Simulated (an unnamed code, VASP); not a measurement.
## Be2Al5 in VASP and in the unnamed code

INCAR

```
SYSTEM = Be2Al5
PREC     = Accurate       ! precision mode
ENCUT    = 600            ! plane-wave cutoff, eV
EDIFF    = 1E-6           ! SCF threshold, eV
ISMEAR   = 0              ! smearing method
SIGMA    = 0.1            ! smearing width, eV
LREAL    = .FALSE.        ! projectors in reciprocal space
LASPH    = .TRUE.         ! aspherical terms in the spheres
NELM     = 100            ! most SCF steps
ALGO     = Normal         ! electronic algorithm
ISIF     = 3              ! what is computed and relaxed
LWAVE    = .FALSE.        ! write WAVECAR
LCHARG   = .FALSE.        ! write CHGCAR
GGA      = PE             ! functional
IBRION   = 2              ! ionic algorithm
NSW      = 90             ! ionic steps
EDIFFG   = -0.04          ! ionic threshold
```

KPOINTS

```
Automatic mesh
0
G
  4 4 4
  0 0 0
```

Contents of POSCAR:

```
Be2Al5
1.0
    4.6383891500      0.0000000000      0.0000000000
    0.0000000000      4.6383891500      0.0000000000
    0.0000000000      0.0000000000      4.8837582700
Be Al
2 5
Direct
    0.5000000000      0.0000000000      0.0000000000
    0.0000000000      0.5000000000      0.0000000000
    0.7810714100      0.7810714100      0.5000000000
    0.2189285900      0.2189285900      0.5000000000
    0.2189285900      0.7810714100      0.5000000000
    0.7810714100      0.2189285900      0.5000000000
    0.5000000000      0.5000000000      0.5000000000
```

Input for the unnamed code:

```yaml
crystal:
  lattice:
    - [4.63838915, 0.0, 0.0]
    - [0.0, 4.63838915, 0.0]
    - [0.0, 0.0, 4.88375827]
  atoms:
    - { symbol: Be, position: [0.5, 0.0, 0.0] }
    - { symbol: Be, position: [0.0, 0.5, 0.0] }
    - { symbol: Al, position: [0.78107141, 0.78107141, 0.5] }
    - { symbol: Al, position: [0.21892859, 0.21892859, 0.5] }
    - { symbol: Al, position: [0.21892859, 0.78107141, 0.5] }
    - { symbol: Al, position: [0.78107141, 0.21892859, 0.5] }
    - { symbol: Al, position: [0.5, 0.5, 0.5] }
basis:
  ecutwfc: 420
kpoints:
  mp_grid: { grid: [4, 4, 4] }
hamiltonian:
  xc: pbe
scf:
  occupations: { method: gaussian, width: 0.1 }
  lower_state_search: "off"
output:
  forces: true
  stress: true
  eigenvalues: true
relax:
  adjacent_minimum: "off"
  f_tol: 0.04
  max_steps: 70
  cell: { stress_tol: 0.4 }
```

Alike in both runs: task relaxation of cell and atoms; functional PBE; k mesh 4 × 4 × 4; occupations gaussian, width 0.1 eV; no spin polarisation.

```csv
,VASP,unnamed code
version,VASP 6.6.1,unnamed code
potentials or method,"VASP PAW PBE potentials, release 64 (Be, Al), cutoff 600 eV","scalar-relativistic, plane waves, PAW"
valence electrons in the cell,19,19
```

|  | VASP | unnamed code | unnamed code less VASP |
| --- | --- | --- | --- |
| gap on the k mesh at the Fermi level, each at its own relaxed structure (eV) | none | none | - |
| relaxed volume (Å³/atom) | 15.93 | 15.94 | +0.013 |
| relaxed length of the cell vector where the two differ most in proportion (Å) | 6.540 | 6.542 | +0.0019 |

A gap of «none» marks a metal or a gap that the smearing closes.

Noted on VASP's run: too few bands were computed for a metal, which may touch its energy and stress.

How long it took:

- unnamed code: 51 s of wall time on 1 thread of an Arm Neoverse V1, started by `dft run input.yaml --threads 1 --pin off --max-ram 2048MiB --backend cpu --events-out ev --progress --plain --runs-dir out`.

Each run was timed once on a host shared with other jobs, which can slow it. The unnamed code's time covers its whole relaxation, of 20 steps. The unnamed code was a development build.

Refining the calculation:

The output of the VASP run above holds a warning:

```
Your highest band is occupied at some k-points! Unless you are
performing a calculation for an insulator or semiconductor, without
unoccupied bands, you have included TOO FEW BANDS!! Please increase
the parameter NBANDS in file INCAR to ensure that the highest band
is unoccupied at all k-points. It is always recommended to include
a few unoccupied bands to accelerate the convergence of
molecular-dynamics runs (even for insulators or semiconductors),
since the presence of unoccupied bands improves wavefunction
prediction and helps to suppress 'band-crossings'.
```

With 13 bands the highest one wasn't always empty. A run without an empty band can't tell whether further states should be occupied, and if they should, its results are off.

So the calculation was run again with this line in the INCAR, all else as before:

```
NBANDS = 19
```

The warning no longer appears.

|  | first run | second run |
| --- | --- | --- |
| relaxed volume per atom (Å³) | 15.93 | 15.97 |
| relaxed length of the first cell vector (Å) | 6.540 | 6.543 |

Here the values hardly move, which could only be known by checking.

Both runs used VASP 6.6.1, the later one in a build with local bug fixes.
